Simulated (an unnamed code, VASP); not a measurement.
# Cross-check of Ge (Germanium) between VASP and the unnamed code, part 3 of 3

Aim: how closely do two programs agree when they are given the same cell, functional and k mesh? The cell is taken from a series of runs on this material, whose earlier steps may have relaxed, scaled, displaced or heated it; both programs get it as it stands.

VASP 6.6.1 and the unnamed code.

So far: Starting point; the unnamed code: single point, r2SCAN, spin-orbit coupling, pair 1; VASP: single point, r2SCAN, spin-orbit coupling, pair 1; Comparison.

### 5. The unnamed code: single point, r2SCAN, spin-orbit coupling, pair 2

Level of this step: the unnamed code beside VASP: Kohn-Sham DFT, plane waves, r2SCAN, spin-orbit coupling (unnamed code).

With cell and atoms fixed, the geometry can't cause a difference; cores, projectors, grids and the points listed under the comparison can. The cell compared in this pair holds 45.98 Å³, against 45.23 Å³ for the pair before.

The cell is taken from a series of runs on this material, whose earlier steps may have relaxed, scaled, displaced or heated it; both programs get it as it stands.

Input file input.yaml:

```yaml
crystal:
  lattice:
    - [-0.0126956037, 2.8371382347, 2.8371382347]
    - [2.8371382347, -0.0126956037, 2.8371382347]
    - [2.8371382347, 2.8371382347, -0.0126956037]
  atoms:
    - { symbol: Ge, position: [0.4997347291, 0.4997347291, 0.4997347291] }
    - { symbol: Ge, position: [0.7502652709, 0.7502652709, 0.7502652709] }
kpoints:
  mp_grid: { grid: [8, 8, 8] }
hamiltonian:
  xc: r2scan
  pseudopotentials: { kind: paw_fr, paw: { folder: soft_1 } }
scf:
  occupations: { method: gaussian, width: 0.01 }
  n_extra_bands: 16
output:
  eigenvalues: true
  eigenstates:
    kpoints:
      - [0.0, 0.0, 0.0]
      - [-1.6165e-05, 0.003612357, 0.003612357]
      - [0.003612357, -1.6165e-05, 0.003612357]
      - [0.003612357, 0.003612357, -1.6165e-05]
      - [0.002542892, 0.002542892, 0.005108644]
      - [-0.002565752, 0.002565752, 0.0]
      - [0.002542892, 0.005108644, 0.002542892]
      - [-0.002565752, 0.0, 0.002565752]
      - [0.005108644, 0.002542892, 0.002542892]
      - [0.0, -0.002565752, 0.002565752]
      - [0.004161858, 0.004161858, 0.004161858]
      - [-9.333e-06, -9.333e-06, 0.004180523]
      - [-9.333e-06, 0.004180523, -9.333e-06]
      - [0.004180523, -9.333e-06, -9.333e-06]
      - [1.6165e-05, -0.003612357, -0.003612357]
      - [-0.003612357, 1.6165e-05, -0.003612357]
      - [-0.003612357, -0.003612357, 1.6165e-05]
      - [-0.002542892, -0.002542892, -0.005108644]
      - [0.002565752, -0.002565752, 0.0]
      - [-0.002542892, -0.005108644, -0.002542892]
      - [0.002565752, 0.0, -0.002565752]
      - [-0.005108644, -0.002542892, -0.002542892]
      - [0.0, 0.002565752, -0.002565752]
      - [-0.004161858, -0.004161858, -0.004161858]
      - [9.333e-06, 9.333e-06, -0.004180523]
      - [9.333e-06, -0.004180523, 9.333e-06]
      - [-0.004180523, 9.333e-06, 9.333e-06]
      - [-6.0617e-05, 0.013546337, 0.013546337]
      - [0.013546337, -6.0617e-05, 0.013546337]
      - [0.013546337, 0.013546337, -6.0617e-05]
      - [0.009535844, 0.009535844, 0.019157414]
      - [-0.00962157, 0.00962157, 0.0]
      - [0.009535844, 0.019157414, 0.009535844]
      - [-0.00962157, 0.0, 0.00962157]
      - [0.019157414, 0.009535844, 0.009535844]
      - [0.0, -0.00962157, 0.00962157]
      - [0.015606966, 0.015606966, 0.015606966]
      - [-3.4997e-05, -3.4997e-05, 0.01567696]
      - [-3.4997e-05, 0.01567696, -3.4997e-05]
      - [0.01567696, -3.4997e-05, -3.4997e-05]
      - [6.0617e-05, -0.013546337, -0.013546337]
      - [-0.013546337, 6.0617e-05, -0.013546337]
      - [-0.013546337, -0.013546337, 6.0617e-05]
      - [-0.009535844, -0.009535844, -0.019157414]
      - [0.00962157, -0.00962157, 0.0]
      - [-0.009535844, -0.019157414, -0.009535844]
      - [0.00962157, 0.0, -0.00962157]
      - [-0.019157414, -0.009535844, -0.009535844]
      - [0.0, 0.00962157, -0.00962157]
      - [-0.015606966, -0.015606966, -0.015606966]
      - [3.4997e-05, 3.4997e-05, -0.01567696]
      - [3.4997e-05, -0.01567696, 3.4997e-05]
      - [-0.01567696, 3.4997e-05, 3.4997e-05]
      - [0.0, 0.5, 0.0]
      - [-1.6165e-05, 0.503612357, 0.003612357]
      - [0.003612357, 0.499983835, 0.003612357]
      - [0.003612357, 0.503612357, -1.6165e-05]
      - [0.002542892, 0.502542892, 0.005108644]
      - [-0.002565752, 0.502565752, 0.0]
      - [0.002542892, 0.505108644, 0.002542892]
      - [-0.002565752, 0.5, 0.002565752]
      - [0.005108644, 0.502542892, 0.002542892]
      - [0.0, 0.497434248, 0.002565752]
      - [0.004161858, 0.504161858, 0.004161858]
      - [-9.333e-06, 0.499990667, 0.004180523]
      - [-9.333e-06, 0.504180523, -9.333e-06]
      - [0.004180523, 0.499990667, -9.333e-06]
      - [1.6165e-05, 0.496387643, -0.003612357]
      - [-0.003612357, 0.500016165, -0.003612357]
      - [-0.003612357, 0.496387643, 1.6165e-05]
      - [-0.002542892, 0.497457108, -0.005108644]
      - [0.002565752, 0.497434248, 0.0]
      - [-0.002542892, 0.494891356, -0.002542892]
      - [0.002565752, 0.5, -0.002565752]
      - [-0.005108644, 0.497457108, -0.002542892]
      - [0.0, 0.502565752, -0.002565752]
      - [-0.004161858, 0.495838142, -0.004161858]
      - [9.333e-06, 0.500009333, -0.004180523]
      - [9.333e-06, 0.495819477, 9.333e-06]
      - [-0.004180523, 0.500009333, 9.333e-06]
      - [-6.0617e-05, 0.513546337, 0.013546337]
      - [0.013546337, 0.499939383, 0.013546337]
      - [0.013546337, 0.513546337, -6.0617e-05]
      - [0.009535844, 0.509535844, 0.019157414]
      - [-0.00962157, 0.50962157, 0.0]
      - [0.009535844, 0.519157414, 0.009535844]
      - [-0.00962157, 0.5, 0.00962157]
      - [0.019157414, 0.509535844, 0.009535844]
      - [0.0, 0.49037843, 0.00962157]
      - [0.015606966, 0.515606966, 0.015606966]
      - [-3.4997e-05, 0.499965003, 0.01567696]
      - [-3.4997e-05, 0.51567696, -3.4997e-05]
      - [0.01567696, 0.499965003, -3.4997e-05]
      - [6.0617e-05, 0.486453663, -0.013546337]
      - [-0.013546337, 0.500060617, -0.013546337]
      - [-0.013546337, 0.486453663, 6.0617e-05]
      - [-0.009535844, 0.490464156, -0.019157414]
      - [0.00962157, 0.49037843, 0.0]
      - [-0.009535844, 0.480842586, -0.009535844]
      - [0.00962157, 0.5, -0.00962157]
      - [-0.019157414, 0.490464156, -0.009535844]
      - [0.0, 0.50962157, -0.00962157]
      - [-0.015606966, 0.484393034, -0.015606966]
      - [3.4997e-05, 0.500034997, -0.01567696]
      - [3.4997e-05, 0.48432304, 3.4997e-05]
      - [-0.01567696, 0.500034997, 3.4997e-05]
      - [0.5, 0.5, 0.5]
      - [0.499983835, 0.503612357, 0.503612357]
      - [0.503612357, 0.499983835, 0.503612357]
      - [0.503612357, 0.503612357, 0.499983835]
      - [0.502542892, 0.502542892, 0.505108644]
      - [0.497434248, 0.502565752, 0.5]
      - [0.502542892, 0.505108644, 0.502542892]
      - [0.497434248, 0.5, 0.502565752]
      - [0.505108644, 0.502542892, 0.502542892]
      - [0.5, 0.497434248, 0.502565752]
      - [0.504161858, 0.504161858, 0.504161858]
      - [0.499990667, 0.499990667, 0.504180523]
      - [0.499990667, 0.504180523, 0.499990667]
      - [0.504180523, 0.499990667, 0.499990667]
      - [0.500016165, 0.496387643, 0.496387643]
      - [0.496387643, 0.500016165, 0.496387643]
      - [0.496387643, 0.496387643, 0.500016165]
      - [0.497457108, 0.497457108, 0.494891356]
      - [0.502565752, 0.497434248, 0.5]
      - [0.497457108, 0.494891356, 0.497457108]
      - [0.502565752, 0.5, 0.497434248]
      - [0.494891356, 0.497457108, 0.497457108]
      - [0.5, 0.502565752, 0.497434248]
      - [0.495838142, 0.495838142, 0.495838142]
      - [0.500009333, 0.500009333, 0.495819477]
      - [0.500009333, 0.495819477, 0.500009333]
      - [0.495819477, 0.500009333, 0.500009333]
      - [0.499939383, 0.513546337, 0.513546337]
      - [0.513546337, 0.499939383, 0.513546337]
      - [0.513546337, 0.513546337, 0.499939383]
      - [0.509535844, 0.509535844, 0.519157414]
      - [0.49037843, 0.50962157, 0.5]
      - [0.509535844, 0.519157414, 0.509535844]
      - [0.49037843, 0.5, 0.50962157]
      - [0.519157414, 0.509535844, 0.509535844]
      - [0.5, 0.49037843, 0.50962157]
      - [0.515606966, 0.515606966, 0.515606966]
      - [0.499965003, 0.499965003, 0.51567696]
      - [0.499965003, 0.51567696, 0.499965003]
      - [0.51567696, 0.499965003, 0.499965003]
      - [0.500060617, 0.486453663, 0.486453663]
      - [0.486453663, 0.500060617, 0.486453663]
      - [0.486453663, 0.486453663, 0.500060617]
      - [0.490464156, 0.490464156, 0.480842586]
      - [0.50962157, 0.49037843, 0.5]
      - [0.490464156, 0.480842586, 0.490464156]
      - [0.50962157, 0.5, 0.49037843]
      - [0.480842586, 0.490464156, 0.490464156]
      - [0.5, 0.50962157, 0.49037843]
      - [0.484393034, 0.484393034, 0.484393034]
      - [0.500034997, 0.500034997, 0.48432304]
      - [0.500034997, 0.48432304, 0.500034997]
      - [0.48432304, 0.500034997, 0.500034997]
      - [-1.1829e-05, 0.402691068, 0.402691068]
      - [-2.7994e-05, 0.406303425, 0.406303425]
      - [0.003600527, 0.402674904, 0.406303425]
      - [0.003600527, 0.406303425, 0.402674904]
      - [0.002531063, 0.40523396, 0.407799712]
      - [-0.002577581, 0.40525682, 0.402691068]
      - [0.002531063, 0.407799712, 0.40523396]
      - [-0.002577581, 0.402691068, 0.40525682]
      - [0.005096814, 0.40523396, 0.40523396]
      - [-1.1829e-05, 0.400125316, 0.40525682]
      - [0.004150028, 0.406852926, 0.406852926]
      - [-2.1162e-05, 0.402681736, 0.406871591]
      - [-2.1162e-05, 0.406871591, 0.402681736]
      - [0.004168693, 0.402681736, 0.402681736]
      - [4.335e-06, 0.399078712, 0.399078712]
      - [-0.003624186, 0.402707233, 0.399078712]
      - [-0.003624186, 0.399078712, 0.402707233]
      - [-0.002554721, 0.400148177, 0.397582425]
      - [0.002553923, 0.400125316, 0.402691068]
      - [-0.002554721, 0.397582425, 0.400148177]
      - [0.002553923, 0.402691068, 0.400125316]
      - [-0.005120473, 0.400148177, 0.400148177]
      - [-1.1829e-05, 0.40525682, 0.400125316]
      - [-0.004173687, 0.398529211, 0.398529211]
      - [-2.497e-06, 0.402700401, 0.398510546]
      - [-2.497e-06, 0.398510546, 0.402700401]
      - [-0.004192352, 0.402700401, 0.402700401]
      - [-7.2446e-05, 0.416237406, 0.416237406]
      - [0.013534508, 0.402630451, 0.416237406]
      - [0.013534508, 0.416237406, 0.402630451]
      - [0.009524015, 0.412226913, 0.421848482]
      - [-0.009633399, 0.412312638, 0.402691068]
      - [0.009524015, 0.421848482, 0.412226913]
      - [-0.009633399, 0.402691068, 0.412312638]
      - [0.019145585, 0.412226913, 0.412226913]
      - [-1.1829e-05, 0.393069499, 0.412312638]
      - [0.015595136, 0.418298034, 0.418298034]
      - [-4.6826e-05, 0.402656071, 0.418368028]
      - [-4.6826e-05, 0.418368028, 0.402656071]
      - [0.015665131, 0.402656071, 0.402656071]
      - [4.8788e-05, 0.389144731, 0.389144731]
      - [-0.013558166, 0.402751685, 0.389144731]
      - [-0.013558166, 0.389144731, 0.402751685]
      - [-0.009547673, 0.393155224, 0.383533654]
      - [0.00960974, 0.393069499, 0.402691068]
      - [-0.009547673, 0.383533654, 0.393155224]
      - [0.00960974, 0.402691068, 0.393069499]
      - [-0.019169243, 0.393155224, 0.393155224]
      - [-1.1829e-05, 0.412312638, 0.393069499]
      - [-0.015618795, 0.387084103, 0.387084103]
      - [2.3168e-05, 0.402726066, 0.387014108]
      - [2.3168e-05, 0.387014108, 0.402726066]
      - [-0.015688789, 0.402726066, 0.402726066]
      - [0.0, 0.0, 0.0]
      - [-1.6165e-05, 0.003612357, 0.003612357]
      - [0.003612357, -1.6165e-05, 0.003612357]
      - [0.003612357, 0.003612357, -1.6165e-05]
      - [0.002542892, 0.002542892, 0.005108644]
      - [-0.002565752, 0.002565752, 0.0]
      - [0.002542892, 0.005108644, 0.002542892]
      - [-0.002565752, 0.0, 0.002565752]
      - [0.005108644, 0.002542892, 0.002542892]
      - [0.0, -0.002565752, 0.002565752]
      - [0.004161858, 0.004161858, 0.004161858]
      - [-9.333e-06, -9.333e-06, 0.004180523]
      - [-9.333e-06, 0.004180523, -9.333e-06]
      - [0.004180523, -9.333e-06, -9.333e-06]
      - [1.6165e-05, -0.003612357, -0.003612357]
      - [-0.003612357, 1.6165e-05, -0.003612357]
      - [-0.003612357, -0.003612357, 1.6165e-05]
      - [-0.002542892, -0.002542892, -0.005108644]
      - [0.002565752, -0.002565752, 0.0]
      - [-0.002542892, -0.005108644, -0.002542892]
      - [0.002565752, 0.0, -0.002565752]
      - [-0.005108644, -0.002542892, -0.002542892]
      - [0.0, 0.002565752, -0.002565752]
      - [-0.004161858, -0.004161858, -0.004161858]
      - [9.333e-06, 9.333e-06, -0.004180523]
      - [9.333e-06, -0.004180523, 9.333e-06]
      - [-0.004180523, 9.333e-06, 9.333e-06]
      - [-6.0617e-05, 0.013546337, 0.013546337]
      - [0.013546337, -6.0617e-05, 0.013546337]
      - [0.013546337, 0.013546337, -6.0617e-05]
      - [0.009535844, 0.009535844, 0.019157414]
      - [-0.00962157, 0.00962157, 0.0]
      - [0.009535844, 0.019157414, 0.009535844]
      - [-0.00962157, 0.0, 0.00962157]
      - [0.019157414, 0.009535844, 0.009535844]
      - [0.0, -0.00962157, 0.00962157]
      - [0.015606966, 0.015606966, 0.015606966]
      - [-3.4997e-05, -3.4997e-05, 0.01567696]
      - [-3.4997e-05, 0.01567696, -3.4997e-05]
      - [0.01567696, -3.4997e-05, -3.4997e-05]
      - [6.0617e-05, -0.013546337, -0.013546337]
      - [-0.013546337, 6.0617e-05, -0.013546337]
      - [-0.013546337, -0.013546337, 6.0617e-05]
      - [-0.009535844, -0.009535844, -0.019157414]
      - [0.00962157, -0.00962157, 0.0]
      - [-0.009535844, -0.019157414, -0.009535844]
      - [0.00962157, 0.0, -0.00962157]
      - [-0.019157414, -0.009535844, -0.009535844]
      - [0.0, 0.00962157, -0.00962157]
      - [-0.015606966, -0.015606966, -0.015606966]
      - [3.4997e-05, 3.4997e-05, -0.01567696]
      - [3.4997e-05, -0.01567696, 3.4997e-05]
      - [-0.01567696, 3.4997e-05, 3.4997e-05]
magnetization:
  noncollinear: true
  spin_orbit: true
checkpoint:
  read: start.run
  write: ck
  compress: false
  write_wavefunctions: false
  write_every: 100000
```

On the command line:

```sh
dft run input.yaml --threads 4 --pin off --max-ram 9216MiB --backend cpu --events-out ev --progress --plain --runs-dir out
```

Numbers of over 12 decimals in the logs are rounded to 6 here.

The program printed:

```text
[...]
Crystal: 2 atoms, lattice volume = 45.981 Å³
Basis set: ecut = 500 eV, 1193 PW (Γ), exchange–correlation on 120×120×120 points (64 copies of the dense FFT grid, shifted against one another)
Bands: 44, of which v1, the nominal top of the filled ones, is band 28 counted from 1 (27 counted from 0)
Symmetry: 12 space group operations + 12 with time reversal
[...]
k-point 0: bands = [... 24 lower, 8.2188, 8.2188, 8.2569, 8.2569, 8.4361, 8.4361, 10.7207, 10.7207, ... 12 higher]
  k-point 1: bands = [... 24 lower, 7.7098, 7.7098, 7.9002, 7.9002, 9.4108, 9.4108, 11.2561, 11.2561, ... 12 higher]
  k-point 2: bands = [... 24 lower, 7.1469, 7.1469, 7.3320, 7.3320, 9.0647, 9.0647, 11.9273, 11.9273, ... 12 higher]
  k-point 64: bands = [... 24 lower, 6.5584, 6.5584, 6.7385, 6.7385, 8.4853, 8.4853, 12.0655, 12.0655, ... 12 higher]
[key lines of the parts left out:]
SCF converged after 2 iterations
Magnetization: |M| = 0.0000 μB,  M = (+0.0000, +0.0000, +0.0000) μB
Free energy (F): -8600.355507 eV
Fermi energy:    8.346489 eV
```

The job ended after 37 s (4 threads of Intel Xeon at 2.70GHz, shared host; peak memory 0.99 GiB).

### 6. VASP: single point, r2SCAN, spin-orbit coupling, pair 2

The same cell, functional, mesh and smearing now go to VASP, with its own data sets.

Input file INCAR:

```
SYSTEM = Ge
PREC = Accurate
ENCUT = 450
EDIFF = 1E-06
NELM = 200
ISMEAR = 0
SIGMA = 0.01
LREAL = .FALSE.
ALGO = Normal
METAGGA = R2SCAN
LASPH = .TRUE.
LNONCOLLINEAR = .TRUE.
MAGMOM = 0 0 0 0 0 0
NBANDS = 40
GGA_COMPAT = .FALSE.
LSORBIT = .TRUE.
LORBIT = 11
LWAVE = .FALSE.
LCHARG = .FALSE.
ISIF = 2
EFERMI = MIDGAP
LMIXTAU = .TRUE.
KPAR = 2
```

Input file POSCAR:

```
Ge
1.0
   -0.0126956037      2.8371382347      2.8371382347
    2.8371382347     -0.0126956037      2.8371382347
    2.8371382347      2.8371382347     -0.0126956037
Ge
2
Direct
    0.4997347291      0.4997347291      0.4997347291
    0.7502652709      0.7502652709      0.7502652709
```

Input file KPOINTS:

```
Automatic mesh
0
Gamma
8 8 8
0 0 0
```

The projector-augmented-wave data sets are Ge_d (PBE family, release 64).

On the command line:

```sh
mpirun -np 2 vasp_ncl
```

The program printed:

```text
[banner, memory and clock lines left out]
running    2 mpi-ranks, on    1 nodes
[...]
[... a notice as in an earlier step ...]

 LDA part: xc-table for (None), standard interpolation
 POSCAR, INCAR and KPOINTS ok, starting setup
[...]
entering main loop
       N       E                     dE             d eps       ncg     rms          rms(c)
DAV:   1     0.242086073133E+03    0.24209E+03   -0.12885E+04  6528   0.366E+03
DAV:   2     0.173001358425E+02   -0.22479E+03   -0.21497E+03  5200   0.848E+02
DAV:   3    -0.277422970357E+02   -0.45042E+02   -0.44550E+02  5864   0.197E+02
DAV:   4    -0.303912085190E+02   -0.26489E+01   -0.26453E+01  5968   0.565E+01
[...]
DAV:  17    -0.277478041579E+02   -0.34731E-05   -0.24134E-06  4416   0.137E-02    0.749E-02
DAV:  18    -0.277478053758E+02   -0.12179E-05   -0.12202E-06  5040   0.140E-02    0.689E-02
DAV:  19    -0.277478060019E+02   -0.62612E-06   -0.22079E-07  3592   0.640E-03
   1 F= -.27747806E+02 E0= -.27747806E+02  d E =-.113462E-25  mag=    -0.0000     0.0000     0.0000
```

OUTCAR, selected parts (step 6):

```text
  Total       -0.8682756     -0.8682756     -0.8682756      0.0819067      0.0819067      0.0819067
  in kB      -30.2545978    -30.2545978    -30.2545978      2.8539943      2.8539943      2.8539943
  external PRESSURE =     -30.2545978 kB  Pullay stress =       0.0000000 kB

 POSITION                                       TOTAL-FORCE (eV/Angst)
 -----------------------------------------------------------------------------------
      2.82929      2.82929      2.82929        -0.005702     -0.005702     -0.005702
      4.24769      4.24769      4.24769         0.005702      0.005702      0.005702
 -----------------------------------------------------------------------------------
    total drift:                                0.000000      0.000000     -0.000000

  FREE ENERGIE OF THE ION-ELECTRON SYSTEM (eV)
  ---------------------------------------------------
  free  energy   TOTEN  =       -27.7478060019 eV

  energy  without entropy=      -27.7478060019  energy(sigma->0) =      -27.74780600

 magnetization (x)
# of ion       s       p       d       tot
------------------------------------------
    1       -0.000  -0.000   0.000  -0.000
    2       -0.000   0.000   0.000  -0.000
--------------------------------------------------
tot         -0.000   0.000   0.000  -0.000

 magnetization (y)
# of ion       s       p       d       tot
------------------------------------------
    1        0.000  -0.000  -0.000  -0.000
    2        0.000   0.000  -0.000   0.000
--------------------------------------------------
tot          0.000  -0.000  -0.000   0.000

 magnetization (z)
# of ion       s       p       d       tot
------------------------------------------
    1       -0.000   0.000   0.000   0.000
    2       -0.000   0.000  -0.000   0.000
--------------------------------------------------
tot         -0.000   0.000   0.000   0.000

[... 1 part as in an earlier step ...]

[... 2 further parts left out ...]
[key lines of the parts left out:]
E-fermi :   4.8394
```

The run ends at a pressure of -3.03 GPa, with forces up to 0.0099 eV/Å.

### 7. Differences

Compared:

```tsv
quantity	unnamed code	VASP	difference
gap on the k mesh (eV)	0.179	0.140	+0.039
```

A gap on the mesh is an upper bound, since the band edges may lie between its points.

### 8. Outcome

```
difference in gap on the k mesh (single point, r2SCAN, spin-orbit coupling, pair 1) : 0.034 eV
difference in gap on the k mesh (single point, r2SCAN, spin-orbit coupling, pair 2) : 0.039 eV
```

What this shows: The difference in gap on the k mesh is 0.039 eV (single point, r2SCAN, spin-orbit coupling, pair 2), within the 0.08 eV picked in this series as the mark of a large difference. 1 further pair of this series is not shown here. How closely two codes agree says nothing of how well the functional describes the real material.

### Correction: the electronic cycle stopped too early

The electronic cycle of VASP's single point in step 6 ended like this:

```text
DAV:  17    -0.277478041579E+02   -0.34731E-05   -0.24134E-06  4416   0.137E-02    0.749E-02
DAV:  18    -0.277478053758E+02   -0.12179E-05   -0.12202E-06  5040   0.140E-02    0.689E-02
DAV:  19    -0.277478060019E+02   -0.62612E-06   -0.22079E-07  3592   0.640E-03
```

It met EDIFF = 1e-06 eV while the density's residual, rms(c) in the last column, was still 0.0069. EDIFF only tests the change in energy from one step to the next, and that can pause while the density is still moving.

The rerun has a tighter EDIFF. Changes to INCAR:

```diff
-EDIFF = 1E-06
+EDIFF = 1E-09
-NELM = 200
+NELM = 300
-KPAR = 2
+KPAR = 4
```

KPAR shares the k points among the ranks. Started by `mpirun -np 4 vasp_ncl`, it ends with:

```text
DAV:  28    -0.277478093987E+02    0.25196E-07   -0.69152E-10  4304   0.296E-04    0.273E-05
DAV:  29    -0.277478093963E+02    0.23956E-08   -0.85388E-11  3256   0.939E-05    0.171E-05
DAV:  30    -0.277478093959E+02    0.36653E-09   -0.24993E-11  3120   0.557E-05
   1 F= -.27747809E+02 E0= -.27747809E+02  d E =-.305101E-25  mag=     0.0000     0.0000     0.0000
```

The runs side by side:

| run | EDIFF (eV) | last rms(c) | energy (eV) | gap (eV) | pressure (GPa) | largest force (eV/Å) |
| --- | --- | --- | --- | --- | --- | --- |
| first run | 1e-06 | 6.9e-03 | -27.7478 | 0.140 | -3.03 | 0.010 |
| the same again | 1e-06 | 6.9e-03 | -27.7478 | 0.140 | -3.03 | 0.010 |
| test | 1e-08 | 2.6e-06 | -27.7478 | 0.139 | -0.74 | 0.002 |
| rerun | 1e-09 | 1.7e-06 | -27.7478 | 0.139 | -0.74 | 0.002 |

The last step of the series changes these results by at most 0.0001 eV, 0.01 GPa and 0.001 eV/Å, which is about how well the rerun is converged in this setting. The first run was on 2 MPI ranks of Intel Xeon Platinum 8488C (Sapphire Rapids), shared host. The new runs used another build of VASP 6.6.1, on 4 MPI ranks of AMD EPYC (Zen 3) in a virtual machine, shared host.

The pressure goes from -3.03 to -0.74 GPa. Single force components change by up to 0.004 eV/Å. These values supersede the first ones. Other numbers and conclusions above still rest on the first settings, and may be off too.

Beside the unnamed code, whose run is unchanged (differences are the unnamed code less VASP):

| quantity | unnamed code | VASP, first | VASP, rerun | difference, first | difference, rerun |
| --- | --- | --- | --- | --- | --- |
| gap (eV) | 0.179 | 0.140 | 0.139 | +0.039 | +0.041 |

[Lines on the potential files, build, host, timing and source positions are cut from VASP's logs without a mark.]

[Logs are printed without paths, hosts, clocks, repeated set-up lines and the standing remarks that a program may print on its own settings, such as how far it seeks lower states.]

[Hosts, paths, dates, database ids (printed as entryN), source tags and the programs' standing remarks are cut or masked in the printed files.]

[VASP runs that did not converge can be left out without a line of their own.]
